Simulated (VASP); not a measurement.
## GaAs: G0W0 quasiparticle levels with PBE

The system is GaAs.

```
Ga As
1.0
     0.00000    2.82700    2.82700
     2.82700    0.00000    2.82700
     2.82700    2.82700    0.00000
Ga As
1 1
Direct
  0.00000 0.00000 0.00000
  0.25000 0.25000 0.25000
```

- Program: VASP 6.6.1
- Task: G0W0 quasiparticle levels
- Functional: PBE
- Potentials or basis: VASP PAW PBE potentials, release 64 (Ga_d_GW, As_GW)
- Cutoff: 500 eV
- k mesh: 2 × 2 × 2
- Occupations: gaussian, width 0.01 eV
- Spin: no spin polarisation
- Dipole correction: no
- GW scheme: G0W0
- GW iterations: 1
- Cutoff of the response function: 100
- Frequency points: 48
- Empty bands: 36
- Further INCAR settings: ALGO = EVGW0; EDIFF = 1e-08; NBANDS = 45

- Quasiparticle gap: 1.37 eV
- Least direct quasiparticle gap: 1.48 eV
- Band gap of the starting levels on the mesh: 0.44 eV
- Least direct gap of the starting levels on the mesh: 0.44 eV

Wall time 28 s on 1 thread of Intel(R) Xeon(R) Platinum 8488C (Sapphire Rapids), with other jobs on the host, peak memory 0.28 GiB.

Caveat: the k points lie up to 0.96 Å⁻¹ apart; screening cutoff and mesh are small and nothing is extrapolated, so the quasiparticle values aren't converged.

Follow-up:

There is a warning in the output of the VASP run above:

```
Automatic setting of frequency mesh for GW failed. Frequency mesh
properly not suitable for determining QP energies. Consider
increasing number of kpoints.
```

The frequency grid, with NOMEGA = 48 and OMEGAMAX left to VASP, is too coarse for a Kohn–Sham gap of 0.44 eV. The warning speaks of k-points, but it appears when OMEGAMAX/NOMEGA is more than about half the Kohn–Sham gap, and a denser frequency grid ends it on the same k mesh.

So the calculation was run again with these lines in the INCAR, and nothing else changed:

```
NOMEGA = 160
OMEGAMAX = 30
```

The warning no longer appears. A third run, with NOMEGA = 256, tests whether that is enough.

|  | first run | second run | third run |
| --- | --- | --- | --- |
| quasiparticle gap (eV) | 1.37 | 1.35 | 1.34 |
| least direct quasiparticle gap (eV) | 1.48 | 1.44 | 1.52 |

Here the coarse grid did little harm: the three values of the gap lie within 0.03 eV, and those of the direct gap within 0.08 eV. That could only be known by checking. The k mesh, the bands and the response cutoff are unchanged, so this says nothing about their convergence.

All runs used VASP 6.6.1, the later ones in a build with local bug fixes that don't change this comparison. The second took 23 s on one core of an Intel Xeon 6975P-C, on a shared host.

The calculation was started with:

```sh
cat potpaw_PBE.64/Ga_d_GW/POTCAR potpaw_PBE.64/As_GW/POTCAR > POTCAR
cp INCAR.step1 INCAR
mpirun -np 1 vasp_std > vasp.out
cp INCAR.step2 INCAR
mpirun -np 1 vasp_std > vasp.out
cp INCAR.step3 INCAR
mpirun -np 1 vasp_std > vasp.out
```
